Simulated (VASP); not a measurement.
# Li2ZnCl4 (Fd-3m): formation energy of the defect Zn_Li, part 3 of 9

Wanted: what the defect Zn_Li costs in Li2ZnCl4 (Fd-3m) and how the lattice relaxes round it. The start is a computed cell from the Materials Project.

VASP 6.6.1, plane waves and PAW; the level of theory is named at each step.

So far. Step 2 (Relaxing the host crystal): The run ended after 2 ionic steps, 0.005 eV below its first step, once forces and stress met EDIFFG = -0.03. The relaxed cell has a = 10.258 Å (conventional setting).

### Step 3. Screening in the host (continued)

Level of this step: PBEsol; plane waves and PAW (Li, Zn, Cl) (VASP).

OUTCAR, selected parts (step 3):

```text
  LATTYP: Found a face centered cubic cell.
 ALAT       =    10.2576850302

 Found      8 irreducible k-points:

   k-points           NKPTS =      8   k-points in BZ     NKDIM =      8   number of bands    NBANDS=     56

   dimension x,y,z NGX =    42 NGY =   42 NGZ =   42
   dimension x,y,z NGXF=    84 NGYF=   84 NGZF=   84

   ENCUT  =  300.0 eV  22.05 Ry    4.70 a.u.  10.24 10.24 10.24*2*pi/ulx,y,z

   NELECT =      84.0000    total number of electrons

  Total       -0.8914014     -0.8914014     -0.8914014      0.0000000      0.0000000      0.0000000
  in kB       -5.2929258     -5.2929258     -5.2929258      0.0000000      0.0000000      0.0000000
  external PRESSURE =      -5.2929258 kB  Pullay stress =       0.0000000 kB

  energy-cutoff  :      300.00
  volume of cell :      269.83
      direct lattice vectors                 reciprocal lattice vectors
     0.000000000  5.128842515  5.128842515    -0.097487883  0.097487883  0.097487883
     5.128842515  0.000000000  5.128842515     0.097487883 -0.097487883  0.097487883
     5.128842515  5.128842515  0.000000000     0.097487883  0.097487883 -0.097487883

 POSITION                                       TOTAL-FORCE (eV/Angst)
 -----------------------------------------------------------------------------------
      3.84663      3.84663      6.41105         0.000000      0.000000      0.000000
      3.84663      6.41105      3.84663         0.000000      0.000000      0.000000
      6.41105      6.41105      6.41105         0.000000      0.000000      0.000000
      6.41105      3.84663      3.84663         0.000000      0.000000      0.000000
      0.00000      0.00000      0.00000         0.000000      0.000000      0.000000
      2.56442      2.56442      2.56442         0.000000      0.000000      0.000000
      3.87942      6.37827      6.37827         0.008464     -0.008464     -0.008464
      8.94269      8.94269      8.94269        -0.008464     -0.008464     -0.008464
      3.87942      3.87942      3.87942         0.008464      0.008464      0.008464
      8.94269      6.44384      6.44384        -0.008464      0.008464      0.008464
      6.44384      8.94269      6.44384         0.008464     -0.008464      0.008464
      6.44384      6.44384      8.94269         0.008464      0.008464     -0.008464
      6.37827      3.87942      6.37827        -0.008464      0.008464     -0.008464
      6.37827      6.37827      3.87942        -0.008464     -0.008464      0.008464
 -----------------------------------------------------------------------------------
    total drift:                               -0.000000     -0.000000     -0.000000

 MACROSCOPIC STATIC DIELECTRIC TENSOR (including local field effects in DFT)
 ------------------------------------------------------
           3.202815    -0.000000    -0.000000
          -0.000000     3.202815     0.000000
          -0.000000     0.000000     3.202815
 ------------------------------------------------------

 PIEZOELECTRIC TENSOR (including local field effects)  for field in x, y, z        (C/m^2)
          XX          YY          ZZ          XY          YZ          ZX
  --------------------------------------------------------------------------------
  x     0.00000    -0.00000    -0.00000    -0.00000     0.00000     0.00000
  y     0.00000     0.00000     0.00000     0.00000     0.00000     0.00000
  z     0.00000     0.00000     0.00000     0.00000     0.00000     0.00000

 BORN EFFECTIVE CHARGES (including local field effects) (in |e|, cummulative output)
 ---------------------------------------------------------------------------------
 ion    1
    1     1.22929    -0.07326     0.07326
    2    -0.07326     1.22929     0.07326
    3     0.07326     0.07326     1.22929
 ion    2
    1     1.22929     0.07326    -0.07326
    2     0.07326     1.22929     0.07326
    3    -0.07326     0.07326     1.22929
 ion    3
    1     1.22929    -0.07326    -0.07326
    2    -0.07326     1.22929    -0.07326
    3    -0.07326    -0.07326     1.22929
 ion    4
    1     1.22929     0.07326     0.07326
    2     0.07326     1.22929    -0.07326
    3     0.07326    -0.07326     1.22929
 ion    5
    1     1.98745     0.00000    -0.00000
    2     0.00000     1.98745    -0.00000
    3     0.00000     0.00000     1.98745
 ion    6
    1     1.98745     0.00000     0.00000
    2     0.00000     1.98745    -0.00000
    3    -0.00000     0.00000     1.98745
 ion    7
    1    -1.11151     0.28790     0.28790
    2     0.28790    -1.11151    -0.28790
    3     0.28790    -0.28790    -1.11151
 ion    8
    1    -1.11151    -0.28790    -0.28790
    2    -0.28790    -1.11151    -0.28790
    3    -0.28790    -0.28790    -1.11151
 ion    9
    1    -1.11151    -0.28790    -0.28790
    2    -0.28790    -1.11151    -0.28790
    3    -0.28790    -0.28790    -1.11151
 ion   10
    1    -1.11151     0.28790     0.28790
[...]
2    -0.28790    -1.11151     0.28790
    3     0.28790     0.28790    -1.11151

 Eigenvectors and eigenvalues of the dynamical matrix
 ----------------------------------------------------

   1 f  =   10.893300 THz    68.444622 2PiTHz  363.361371 cm-1    45.051048 meV
             X         Y         Z           dx          dy          dz
      3.846632  3.846632  6.411053    -0.285987   -0.285987    0.285987
[...]
6.443841  8.942687  6.443841    -0.047470    0.002213   -0.025330
      6.443841  6.443841  8.942687    -0.046530   -0.023117    0.000000
      6.378266  3.879419  6.378266    -0.047470    0.002213   -0.025330
      6.378266  6.378266  3.879419    -0.046530   -0.023117   -0.000000

   4 f  =    9.508295 THz    59.742378 2PiTHz  317.162575 cm-1    39.323130 meV
             X         Y         Z           dx          dy          dz
      3.846632  3.846632  6.411053    -0.307207    0.249922    0.204200
      3.846632  6.411053  3.846632     0.227161    0.037878    0.416244
      6.411053  6.411053  6.411053    -0.369694    0.187435   -0.180611
      6.411053  3.846632  3.846632     0.289648   -0.024609   -0.392655
      0.000000  0.000000  0.000000     0.077139   -0.217130   -0.022732
      2.564421  2.564421  2.564421     0.077139   -0.217130   -0.022732
      3.879419  6.378266  6.378266    -0.031882    0.054880    0.022944
      8.942687  8.942687  8.942687    -0.002812    0.045531    0.013595
      3.879419  3.879419  3.879419    -0.002812    0.045531    0.013595
      8.942687  6.443841  6.443841    -0.031882    0.054880    0.022944
      6.443841  8.942687  6.443841    -0.029127    0.052125   -0.012720
      6.443841  6.443841  8.942687    -0.005567    0.042776   -0.003371
      6.378266  3.879419  6.378266    -0.029127    0.052125   -0.012720
      6.378266  6.378266  3.879419    -0.005567    0.042776   -0.003371

   5 f  =    8.653540 THz    54.371795 2PiTHz  288.651024 cm-1    35.788150 meV
             X         Y         Z           dx          dy          dz
      3.846632  3.846632  6.411053    -0.000000   -0.000000    0.000000
      3.846632  6.411053  3.846632    -0.000000    0.000000   -0.000000
      6.411053  6.411053  6.411053    -0.000000   -0.000000    0.000000
      6.411053  3.846632  3.846632    -0.000000   -0.000000   -0.000000
      0.000000  0.000000  0.000000     0.000000   -0.000000    0.000000
      2.564421  2.564421  2.564421     0.000000    0.000000   -0.000000
      3.879419  6.378266  6.378266     0.204124   -0.204124   -0.204124
      8.942687  8.942687  8.942687    -0.204124   -0.204124   -0.204124
      3.879419  3.879419  3.879419     0.204124    0.204124    0.204124
      8.942687  6.443841  6.443841    -0.204124    0.204124    0.204124
      6.443841  8.942687  6.443841     0.204124   -0.204124    0.204124
      6.443841  6.443841  8.942687     0.204124    0.204124   -0.204124
      6.378266  3.879419  6.378266    -0.204124    0.204124   -0.204124
      6.378266  6.378266  3.879419    -0.204124   -0.204124    0.204124

   6 f  =    8.439346 THz    53.025973 2PiTHz  281.506270 cm-1    34.902314 meV
             X         Y         Z           dx          dy          dz
      3.846632  3.846632  6.411053    -0.039301   -0.039301    0.039301
      3.846632  6.411053  3.846632    -0.039301    0.039301   -0.039301
      6.411053  6.411053  6.411053     0.039301    0.039301    0.039301
      6.411053  3.846632  3.846632     0.039301   -0.039301   -0.039301
      0.000000  0.000000  0.000000     0.000000    0.000000   -0.000000
      2.564421  2.564421  2.564421    -0.000000   -0.000000    0.000000
      3.879419  6.378266  6.378266     0.202224   -0.202224   -0.202224
      8.942687  8.942687  8.942687     0.202224    0.202224    0.202224
      3.879419  3.879419  3.879419     0.202224    0.202224    0.202224
      8.942687  6.443841  6.443841     0.202224   -0.202224   -0.202224
      6.443841  8.942687  6.443841    -0.202224    0.202224   -0.202224
      6.443841  6.443841  8.942687    -0.202224   -0.202224    0.202224
      6.378266  3.879419  6.378266    -0.202224    0.202224   -0.202224
      6.378266  6.378266  3.879419    -0.202224   -0.202224    0.202224

   7 f  =    7.869328 THz    49.444447 2PiTHz  262.492531 cm-1    32.544911 meV
             X         Y         Z           dx          dy          dz
      3.846632  3.846632  6.411053     0.000000    0.000000   -0.000000
      3.846632  6.411053  3.846632    -0.000000    0.000000   -0.000000
      6.411053  6.411053  6.411053     0.000000    0.000000    0.000000
      6.411053  3.846632  3.846632    -0.000000    0.000000    0.000000
      0.000000  0.000000  0.000000     0.280794    0.233237   -0.153689
      2.564421  2.564421  2.564421    -0.280794   -0.233237    0.153689
      3.879419  6.378266  6.378266     0.037530   -0.148021   -0.064851
      8.942687  8.942687  8.942687    -0.114915   -0.125137   -0.208307
      3.879419  3.879419  3.879419     0.114915    0.125137    0.208307
      8.942687  6.443841  6.443841    -0.037530    0.148021    0.064851
      6.443841  8.942687  6.443841     0.111980   -0.001488    0.018587
      6.443841  6.443841  8.942687    -0.264424   -0.274647    0.291746
    [... 595 further lines ...]
      6.378266  3.879419  6.378266     0.111652    0.257617   -0.001495
      6.378266  6.378266  3.879419     0.113981    0.258632   -0.002509

 MACROSCOPIC STATIC DIELECTRIC TENSOR IONIC CONTRIBUTION
 ------------------------------------------------------
           4.865470     0.000000     0.000000
           0.000000     4.865470    -0.000000
           0.000000    -0.000000     4.865470
 ------------------------------------------------------

 ELASTIC MODULI CONTR FROM IONIC RELAXATION (kBar)
 Direction    XX          YY          ZZ          XY          YZ          ZX
 --------------------------------------------------------------------------------
 XX         -96.7728    -54.3503    -54.3503     -0.0000     -0.0000      0.0000
 YY         -54.3503    -96.7728    -54.3503     -0.0000     -0.0000      0.0000
 ZZ         -54.3503    -54.3503    -96.7728      0.0000     -0.0000      0.0000
 XY          -0.0000     -0.0000     -0.0000   -114.3592     -0.0000     -0.0000
 YZ          -0.0000      0.0000      0.0000      0.0000   -114.3592      0.0000
 ZX          -0.0000     -0.0000     -0.0000     -0.0000      0.0000   -114.3592
 --------------------------------------------------------------------------------

 PIEZOELECTRIC TENSOR IONIC CONTR  for field in x, y, z        (C/m^2)
          XX          YY          ZZ          XY          YZ          ZX
  --------------------------------------------------------------------------------
  x     0.00000    -0.00000    -0.00000     0.00000    -0.00000    -0.00000
  y    -0.00000    -0.00000    -0.00000     0.00000     0.00000     0.00000
  z     0.00000    -0.00000    -0.00000    -0.00000    -0.00000    -0.00000

[... 2 parts as in an earlier step ...]

[... 3 further parts left out ...]
```

Energies printed during the response cycles are not total energies of the cell.

This step gave:

* pressure of the cell: -0.5293 GPa
* largest force of the cell: 0.01466 eV/Å
* Fermi energy: 0.3571 eV
* gap on the k-mesh: 4.188 eV
* least direct gap on the k-mesh: 4.188 eV

Electronic dielectric tensor with local fields:

```
3.20 0.00 0.00
0.00 3.20 0.00
0.00 0.00 3.20
```

Ionic part of the static dielectric tensor:

```
4.87 0.00 0.00
0.00 4.87 0.00
0.00 0.00 4.87
```

Born effective charge (e), principal values of the symmetric part by kind of site:

```tsv
atom	atoms with these values	low	middle	high	mean
Li1	4	1.08	1.30	1.30	1.23
Zn5	2	1.99	1.99	1.99	1.99
Cl7	8	-1.69	-0.82	-0.82	-1.11
```

In full for Zn5:

```
1.99 0.00 0.00
0.00 1.99 0.00
0.00 0.00 1.99
```

Lines of the infrared spectrum (strongest = 100):

```tsv
position (cm⁻¹)	lines merged	squared mode dipole, relative
79	3	0.0
95	3	4.1
100	3	0.0
107	3	0.0
110	2	0.0
150	2	0.0
174	3	0.0
199	3	0.0
216	2	0.0
244	3	100
261	3	0.3
262	3	0.0
282	1	0.0
289	1	0.0
317	3	0.7
363	1	0.0
```

The electrons screen with a mean of 3.20 and the ions add 4.87; the sum enters the correction.

Measured cost of this study's runs, whether or not they are used above (VASP), all on 4 MPI ranks of AMD EPYC 7R43 (Zen 3), shared host:

| run | level | formula | atoms | charge | k-mesh | cutoff | wall time |
| --- | --- | --- | --- | --- | --- | --- | --- |
| cell relaxation | PBEsol | Li2ZnCl4 | 14 | 0 | 3×3×3 | 360 eV | 23 s |
| DFPT phonons and dielectric response | PBEsol | Li2ZnCl4 | 14 | 0 | 4×4×4 | 300 eV | 13 min |
| SCF | PBEsol | Li2ZnCl4 | 56 | 0 | 1×1×1 | 300 eV | 19 s |
| cell relaxation | PBEsol | Li | 1 | 0 | 11×11×11 | 300 eV | 2.2 s |
| cell relaxation | PBEsol | Zn | 2 | 0 | 11×11×6 | 300 eV | 38 s |
| relaxation of atoms | PBEsol, spin-polarised | Li15Zn9Cl32 | 56 | 0 | 1×1×1 | 300 eV | 2.8 min |
| partial density | PBEsol, spin-polarised | Li15Zn9Cl32 | 56 | 0 | 1×1×1 | 300 eV | 8.2 s |
| relaxation of atoms | PBEsol | Li15Zn9Cl32 | 56 | +1 | 1×1×1 | 300 eV | 2 min |
| partial density | PBEsol | Li15Zn9Cl32 | 56 | +1 | 1×1×1 | 300 eV | 6 s |

[end of part 3 of 9]

[Lines on the potential files, build, host, timing and source positions are cut from VASP's logs without a mark.]

[Logs are printed without paths, hosts, clocks, repeated set-up lines and the standing remarks that a program may print on its own settings, such as how far it seeks lower states.]

[Hosts, paths, dates, database ids (printed as entryN), source tags and the programs' standing remarks are cut or masked in the printed files.]

[In band tables of VASP the shares of atoms and orbitals are scaled to a sum of 1 inside the atoms' spheres.]

[Runs that stopped without an error message from VASP are left out.]
